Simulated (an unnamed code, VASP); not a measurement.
# Cross-check of TiO2 between VASP and the unnamed code, part 3 of 3

One calculation is typed for both programs; each brings its own data sets. How far apart do they land? The cell is taken from a series of runs on this material, whose earlier steps may have relaxed, scaled, displaced or heated it; both programs get it as it stands.

VASP 6.6.1 and the unnamed code.

So far: The structure; the unnamed code: zone-centre phonons, PBE, pair 1; VASP: zone-centre phonons, PBE, pair 1; Comparison.

## 5. VASP: zone-centre phonons, PBE, pair 2

Level of this step: PBE, no spin polarisation; plane waves and PAW (Ti_sv, O) (VASP).

Second derivatives magnify differences that forces hide, and they need a tight electronic threshold.

Input file INCAR:

```
SYSTEM = TiO2
PREC = Accurate
ENCUT = 600
EDIFF = 1E-08
NELM = 120
ISMEAR = 0
SIGMA = 0.01
LREAL = .FALSE.
ALGO = Normal
GGA = PE
NBANDS = 18
LASPH = .TRUE.
LORBIT = 11
LWAVE = .FALSE.
LCHARG = .FALSE.
ISIF = 2
LDIPOL = .TRUE.
IDIPOL = 3
DIPOL = 0.5 0.5 0.353
LVHAR = .TRUE.
IBRION = 8
GGA_COMPAT = .FALSE.
EFERMI = MIDGAP
NELMDL = -8
KPAR = 2
```

Input file POSCAR:

```
TiO2
1.0
    2.9892727574      0.0000000000      0.0000000000
   -1.4946363787      2.5370104238      0.0000000000
    0.0000000000      0.0000000000     28.3080000000
Ti O
1 2
Direct
    0.0000000000      0.0000000000      0.3532570298
    0.3338840838      0.6677681675      0.3877903955
    0.6661159162      0.3322318325      0.3187236641
```

Input file KPOINTS:

```
Automatic mesh
0
Gamma
9 9 1
0 0 0
```

PAW data sets: Ti_sv and O (PBE family, release 64).

Run with:

```console
mpirun -np 2 vasp_std
```

Numbers of over 12 decimals in the logs are rounded to 6 here.

The program printed:

```text
[... set-up lines as in an earlier step ...]
 entering main loop
       N       E                     dE             d eps       ncg     rms          rms(c)
DAV:   1     0.238938386265E+03    0.23894E+03   -0.12364E+04  1100   0.118E+03
DAV:   2     0.294036139967E+01   -0.23600E+03   -0.22794E+03  1238   0.302E+02
DAV:   3    -0.331952377116E+02   -0.36136E+02   -0.36003E+02  1392   0.123E+02
DAV:   4    -0.346280339751E+02   -0.14328E+01   -0.14309E+01  1280   0.233E+01
[...]
DAV:  29    -0.264814745342E+02   -0.31051E-07   -0.46171E-10   766   0.263E-04    0.414E-05
DAV:  30    -0.264814745625E+02   -0.28382E-07   -0.86261E-11   618   0.134E-04    0.354E-05
DAV:  31    -0.264814745679E+02   -0.54097E-08    0.17874E-10   694   0.616E-05
   1 F= -.26481475E+02 E0= -.26481475E+02  d E =0.000000E+00
 Linear response reoptimize wavefunctions to high precision
DAV:   1    -0.264814745723E+02   -0.43674E-08    0.20485E-10   668   0.384E-05
DAV:   2    -0.264814745723E+02   -0.20009E-10    0.20866E-10   610   0.153E-05
 Linear response DOF=           6
 Linear response progress:
[...]
RMM:  17    -0.360460046823E+00   -0.32668E-07   -0.16198E-07  2289   0.132E-04    0.395E-06
RMM:  18    -0.360460023700E+00    0.23123E-07    0.62665E-08  2179   0.863E-05    0.382E-06
RMM:  19    -0.360460016418E+00    0.72824E-08   -0.22565E-08  2257   0.574E-05    0.488E-06
 first order change of Fermi-energy  -0.36641E+00
 force on displaced ion       2 direction 2 :   0.000  -7.869  -0.473
 Linear response progress:
  Degree of freedom:   6/  6
       N       E                     dE             d eps       ncg     rms          rms(c)
RMM:   1    -0.428320191383E+00   -0.42832E+00    0.65488E-02  1947   0.491E+00
RMM:   2    -0.391485155241E+00    0.36835E-01   -0.20834E-02  1778   0.109E+00    0.352E-01
RMM:   3    -0.392199175735E+00   -0.71402E-03   -0.92073E-03  1788   0.576E-01    0.241E-01
RMM:   4    -0.391918427292E+00    0.28075E-03   -0.22267E-03  1786   0.322E-01    0.112E-01
[...]
RMM:  20    -0.392904156520E+00    0.44306E-06   -0.22578E-07  2218   0.120E-04    0.833E-06
RMM:  21    -0.392903765911E+00    0.39061E-06   -0.90764E-08  2054   0.979E-05    0.920E-06
RMM:  22    -0.392903769893E+00   -0.39819E-08   -0.41033E-08  2170   0.616E-05    0.391E-06
 first order change of Fermi-energy  -0.16074E+01
 force on displaced ion       2 direction 3 :  -0.000  -0.524  -8.198
 Linear response finished
```

Hardware: 2 MPI ranks of Intel Xeon Platinum 8559C (Emerald Rapids), shared host.

From OUTCAR (step 5):

```text
  Total        0.5314152      1.7778391      0.0240072      0.0000000      0.0084221      0.0000000
  in kB        3.9659528     13.2680181      0.1791662      0.0000000      0.0628540      0.0000000
  external PRESSURE =       5.8043790 kB  Pullay stress =       0.0000000 kB

 POSITION                                       TOTAL-FORCE (eV/Angst)
 -----------------------------------------------------------------------------------
      0.00000      0.00000     10.00000         0.000000      0.000000      0.000000
      0.00000      1.69413     10.97757        -0.000000      0.004414      0.055619
      1.49464      0.84288      9.02243         0.000000     -0.004414     -0.055619
 -----------------------------------------------------------------------------------
    total drift:                               -0.000000     -0.000000      0.000020

[... 1 part as in an earlier step ...]

[... 1 further part left out ...]
```

## 6. The unnamed code: zone-centre phonons, PBE, pair 2

The same cell, functional and mesh now go to the unnamed code, which takes its cutoff from its data sets.

The cell is taken from a series of runs on this material, whose earlier steps may have relaxed, scaled, displaced or heated it; both programs get it as it stands.

Input file input.yaml:

```yaml
crystal:
  lattice:
    - [2.9892727574, 0.0, 0.0]
    - [-1.4946363787, 2.5370104238, 0.0]
    - [0.0, 0.0, 28.308]
  atoms:
    - { symbol: Ti, position: [0.0, 0.0, 0.3532570298] }
    - { symbol: O, position: [0.3338840838, 0.6677681675, 0.3877903955] }
    - { symbol: O, position: [0.6661159162, 0.3322318325, 0.3187236641] }
  periodic: [true, true, false]
kpoints:
  mp_grid: { grid: [9, 9, 1] }
hamiltonian:
  xc: pbe
  pseudopotentials: { kind: paw, paw: { folder: soft_1 } }
scf:
  occupations: { method: fixed }
output:
  eigenvalues: true
phonons:
  method: dfpt
```

Run with:

```console
dft run input.yaml --threads 4 --pin off --max-ram 16384MiB --backend cpu --events-out ev --progress --plain --runs-dir out
```

The program printed:

```text
[...]
Crystal: 3 atoms, lattice volume = 214.683 Å³
Basis set: ecut = 420 eV, 4119 PW (Γ), exchange–correlation on 40×40×384 points (8 copies of the dense FFT grid, shifted against one another)
Bands: 16, of which v1, the nominal top of the filled ones, is band 12 counted from 1 (11 counted from 0)
Symmetry: 4 space group operations
[...]
k-point 2: bands = [... 8 lower, -11.4295, -10.2230, -9.3165, -8.3965, -5.2263, -4.7993, -4.0664, -2.2069]
  k-point 24: bands = [... 8 lower, -10.8613, -10.1949, -10.1053, -8.6789, -4.9184, -4.5134, -4.4486, -2.0661]
[...]
ASR residual: 5.207e-5 → 0.000e0 eV/Å²; symmetrization residual: 5.435e-6 eV/Å²
[...]
ASR residual per site (eV/Å²): 3.79e-5 5.21e-5 5.07e-5
  Γ frequencies (cm⁻¹): 0.00 0.00 0.00 134.52 169.98 479.31 492.89 586.84 632.00
[...]
[key lines of the parts left out:]
SCF converged after 15 iterations
Free energy (F): -3638.309411 eV
Fermi energy:    -8.396487 eV
```

Wall time 25 s (4 threads of Arm Neoverse V1, shared host); peak memory 0.71 GiB.

## 7. Side by side

Both answers:

```csv
quantity,unnamed code,VASP,difference
frequency 1 of the sorted lists (cm⁻¹),0.0,-380.7,+380.7
```

That frequency is where the two lists differ most. Here are all the zone-centre modes by rising frequency (cm⁻¹; imaginary ones negative). Three are rigid translations and should lie at zero:

```csv
program,modes
unnamed code,"0.0, 0.0, 0.0, 134.5, 170.0, 479.3, 492.9, 586.8, 632.0"
VASP,"-380.7, -0.5, -0.2, 153.6, 187.7, 483.5, 496.1, 589.3, 667.2"
```

Not compared: the zone-centre modes one by one (VASP has an acoustic mode far from zero). Where the cell holds vacuum, a pressure given here is an average over it and none of the material.

## 8. The unnamed code: zone-centre phonons, PBE, pair 3

Second derivatives magnify differences that forces hide, and they need a tight electronic threshold.

The cell is taken from a series of runs on this material, whose earlier steps may have relaxed, scaled, displaced or heated it; both programs get it as it stands.

input.yaml, the sections that differ from step 6:

```yaml
crystal:
  lattice:
    - [2.9593800298, 0.0, 0.0]
    - [-1.4796900149, 2.5887861468, 0.0]
    - [0.0, 0.0, 28.308]
  atoms:
    - { symbol: Ti, position: [0.0, 0.0, 0.3532570298] }
    - { symbol: O, position: [0.3331478027, 0.6662956053, 0.3875669871] }
    - { symbol: O, position: [0.6668521973, 0.3337043947, 0.3189470725] }
  periodic: [true, true, false]
# kpoints, hamiltonian, scf, output, phonons: as in step 6
```

The program printed:

```text
[...]
Crystal: 3 atoms, lattice volume = 216.873 Å³
Basis set: ecut = 420 eV, 4151 PW (Γ), exchange–correlation on 40×40×384 points (8 copies of the dense FFT grid, shifted against one another)
Bands: 16, of which v1, the nominal top of the filled ones, is band 12 counted from 1 (11 counted from 0)
Symmetry: 4 space group operations
[...]
k-point 2: bands = [... 8 lower, -11.4139, -10.1964, -9.1715, -8.3933, -5.2460, -4.8092, -4.0771, -2.3194]
  k-point 24: bands = [... 8 lower, -10.8590, -10.1622, -10.0699, -8.6566, -4.9502, -4.4925, -4.4055, -2.0553]
[...]
ASR residual: 1.104e-4 → 0.000e0 eV/Å²; symmetrization residual: 4.385e-6 eV/Å²
[...]
ASR residual per site (eV/Å²): 1.03e-4 1.10e-4 1.07e-4
  Γ frequencies (cm⁻¹): 0.00 0.00 0.00 123.73 144.52 480.06 486.71 582.02 624.61
[...]
[key lines of the parts left out:]
SCF converged after 15 iterations
Free energy (F): -3638.321754 eV
Fermi energy:    -8.371104 eV
```

Wall time 23 s (4 threads of Arm Neoverse V1, shared host); peak memory 0.71 GiB.

## 9. VASP: zone-centre phonons, PBE, pair 3

The same cell, functional and mesh now go to VASP, with its own data sets.

INCAR is that of step 5.

Input file POSCAR:

```
TiO2
1.0
    2.9593800298      0.0000000000      0.0000000000
   -1.4796900149      2.5887861468      0.0000000000
    0.0000000000      0.0000000000     28.3080000000
Ti O
1 2
Direct
    0.0000000000      0.0000000000      0.3532570298
    0.3331478027      0.6662956053      0.3875669871
    0.6668521973      0.3337043947      0.3189470725
```

KPOINTS is that of step 5.

Run with:

```console
mpirun -np 2 vasp_std
```

The program printed:

```text
[... set-up lines as in an earlier step ...]
 entering main loop
       N       E                     dE             d eps       ncg     rms          rms(c)
DAV:   1     0.239241699287E+03    0.23924E+03   -0.12241E+04  1100   0.117E+03
DAV:   2     0.389333619621E+01   -0.23535E+03   -0.22658E+03  1228   0.302E+02
DAV:   3    -0.333057030912E+02   -0.37199E+02   -0.37054E+02  1372   0.124E+02
DAV:   4    -0.347315587265E+02   -0.14259E+01   -0.14240E+01  1268   0.239E+01
[...]
DAV:  29    -0.264954775126E+02   -0.45437E-07   -0.19278E-10   710   0.176E-04    0.815E-05
DAV:  30    -0.264954775229E+02   -0.10331E-07    0.60568E-11   720   0.134E-04    0.999E-06
DAV:  31    -0.264954775276E+02   -0.46434E-08    0.19580E-10   580   0.525E-05
   1 F= -.26495478E+02 E0= -.26495478E+02  d E =0.000000E+00
 Linear response reoptimize wavefunctions to high precision
DAV:   1    -0.264954775318E+02   -0.41960E-08    0.22129E-10   740   0.279E-05
DAV:   2    -0.264954775318E+02   -0.18190E-11    0.22692E-10   600   0.874E-06
 Linear response DOF=           6
 Linear response progress:
[...]
RMM:  17    -0.360767583035E+00    0.25977E-07   -0.90637E-08  2302   0.111E-04    0.124E-06
RMM:  18    -0.360767567514E+00    0.15521E-07   -0.10129E-07  2308   0.699E-05    0.161E-06
RMM:  19    -0.360767563412E+00    0.41019E-08   -0.55776E-08  2219   0.430E-05    0.624E-07
 first order change of Fermi-energy   0.39509E+00
 force on displaced ion       2 direction 2 :   0.000  -7.289   0.221
 Linear response progress:
  Degree of freedom:   6/  6
       N       E                     dE             d eps       ncg     rms          rms(c)
RMM:   1    -0.426767995929E+00   -0.42677E+00    0.68885E-02  1949   0.487E+00
RMM:   2    -0.391032372148E+00    0.35736E-01   -0.20473E-02  1784   0.108E+00    0.345E-01
RMM:   3    -0.391740771211E+00   -0.70840E-03   -0.90586E-03  1793   0.568E-01    0.237E-01
RMM:   4    -0.391483233244E+00    0.25754E-03   -0.22168E-03  1790   0.317E-01    0.109E-01
[...]
RMM:  27    -0.392454996623E+00   -0.11083E-07    0.39585E-07  2102   0.177E-05    0.399E-07
RMM:  28    -0.392454998793E+00   -0.21697E-08    0.15191E-07  2058   0.168E-05    0.166E-07
RMM:  29    -0.392455002539E+00   -0.37464E-08    0.56351E-07  1941   0.162E-05    0.614E-08
 first order change of Fermi-energy  -0.18323E+01
 force on displaced ion       2 direction 3 :  -0.000   0.262  -8.004
 Linear response finished
```

OUTCAR, selected parts (step 9):

```text
  Total        0.9516332      0.3309055      0.0211103      0.0000000     -0.0042962      0.0000000
  in kB        7.0303036      2.4446034      0.1559551      0.0000000     -0.0317385      0.0000000
  external PRESSURE =       3.2102874 kB  Pullay stress =       0.0000000 kB

 POSITION                                       TOTAL-FORCE (eV/Angst)
 -----------------------------------------------------------------------------------
      0.00000      0.00000     10.00000         0.000000     -0.000000      0.000000
      0.00000      1.72490     10.97125         0.000000     -0.002199      0.054755
      1.47969      0.86389      9.02875         0.000000      0.002199     -0.054755
 -----------------------------------------------------------------------------------
    total drift:                               -0.000000     -0.000000      0.000050

[... 1 part as in an earlier step ...]

[... 1 further part left out ...]
```

## 10. Differences

The two programs side by side:

```csv
quantity,unnamed code,VASP,difference
frequency 1 of the sorted lists (cm⁻¹),0.0,-379.7,+379.7
```

That frequency is where the two lists differ most. Here are all the zone-centre modes by rising frequency (cm⁻¹; imaginary ones negative). Three are rigid translations and should lie at zero:

```csv
program,modes
unnamed code,"0.0, 0.0, 0.0, 123.7, 144.5, 480.1, 486.7, 582.0, 624.6"
VASP,"-379.7, -0.1, -0.1, 146.7, 162.7, 484.6, 490.9, 585.0, 661.3"
```

Not compared: the zone-centre modes one by one (VASP has an acoustic mode far from zero). Where the cell holds vacuum, a pressure given here is an average over it and none of the material.

## 11. Outcome

```json
{
  "difference in frequency 1 of the sorted lists (zone-centre phonons, PBE, pair 1)": "381 cm⁻¹",
  "difference in frequency 1 of the sorted lists (zone-centre phonons, PBE, pair 2)": "381 cm⁻¹",
  "difference in frequency 1 of the sorted lists (zone-centre phonons, PBE, pair 3)": "380 cm⁻¹"
}
```

The difference in frequency 1 of the sorted lists is 381 cm⁻¹ (zone-centre phonons, PBE, pair 1). What causes the difference of the zone-centre phonons, PBE, pair 1 pair stays open here. What causes the difference of the zone-centre phonons, PBE, pair 2 pair stays open here. What causes the difference of the zone-centre phonons, PBE, pair 3 pair stays open here. Such differences can come from data sets, numerical settings and the points named under the comparisons, not from the functional's error against experiment.

## Rerun: the dipole correction in a response run

Step 3, named below, is in an earlier part.

The input of VASP's phonon run in step 5 combines linear response (IBRION = 8) with the dipole correction (LDIPOL). VASP doesn't warn of that, but in this version the combination can spoil the modes that move atoms along the normal. The modes show it: a free slab can be moved in any direction at no cost, so three of them must be zero, yet only two lie within 10 cm⁻¹ of zero.

The rerun leaves the dipole correction out. Changes to INCAR:

```diff
-LDIPOL = .TRUE.
-IDIPOL = 3
-DIPOL = 0.5 0.5 0.353
-LVHAR = .TRUE.
-KPAR = 2
+KPAR = 4
```

KPAR shares the k points among the ranks. The runs side by side:

| run | LDIPOL |
| --- | --- |
| first run | on |
| rerun | off |
| finite displacements | on |

The modes in cm⁻¹, with imaginary ones negative and each column sorted, so that a row need not be the same vibration throughout:

| no. | first run | rerun | finite displacements | unnamed code, unchanged |
| --- | --- | --- | --- | --- |
| 1 | -380.7 | -0.7 | -0.1 | 0.0 |
| 2 | -0.5 | -0.2 | -0.1 | 0.0 |
| 3 | -0.2 | 0.0 | -0.1 | 0.0 |
| 4 | 153.6 | 153.2 | 153.6 | 134.5 |
| 5 | 187.7 | 184.7 | 186.0 | 170.0 |
| 6 | 483.5 | 483.5 | 483.1 | 479.3 |
| 7 | 496.1 | 496.1 | 496.4 | 492.9 |
| 8 | 589.3 | 587.7 | 587.3 | 586.8 |
| 9 | 667.2 | 630.5 | 633.2 | 632.0 |

Finite displacements (IBRION = 6) are an independent check, and do work with the dipole correction. Row by row, the rerun and that check differ by at most 2.7 cm⁻¹. The first run was on 2 MPI ranks of Intel Xeon Platinum 8559C (Emerald Rapids), shared host. The new runs used another build of VASP 6.6.1, on 4 MPI ranks of AMD EPYC (Zen 3) in a virtual machine, shared host.

Other runs of this study shared this setting, and were rerun too (modes are numbered from the lowest):

| run | quantity | first | rerun |
| --- | --- | --- | --- |
| PBE phonon run, first cell vector 2.929 Å (step 3) | mode 1 (cm⁻¹) | -380.9 | -0.9 |
|  | mode 9 (cm⁻¹) | 667.0 | 630.2 |
| PBE phonon run, first cell vector 2.959 Å (step 9) | mode 1 (cm⁻¹) | -379.7 | -0.9 |
|  | mode 9 (cm⁻¹) | 661.3 | 623.5 |

Row by row, the first run and the rerun differ most at no. 1 (-380.7 against -0.7 cm⁻¹) and no. 9 (667.2 against 630.5 cm⁻¹). Row by row, the rerun and the unnamed code differ most at no. 4 (153.2 against 134.5 cm⁻¹) and no. 5 (184.7 against 170.0 cm⁻¹). The new values replace the first ones. The other numbers above are still those of the first settings.

[Lines on the potential files, build, host, timing and source positions are cut from VASP's logs without a mark.]

[Logs are printed without paths, hosts, clocks, repeated set-up lines and the standing remarks that a program may print on its own settings, such as how far it seeks lower states.]

[Hosts, paths, dates, database ids (printed as entryN), source tags and the programs' standing remarks are cut or masked in the printed files.]

[VASP runs that did not converge can be left out without a line of their own.]
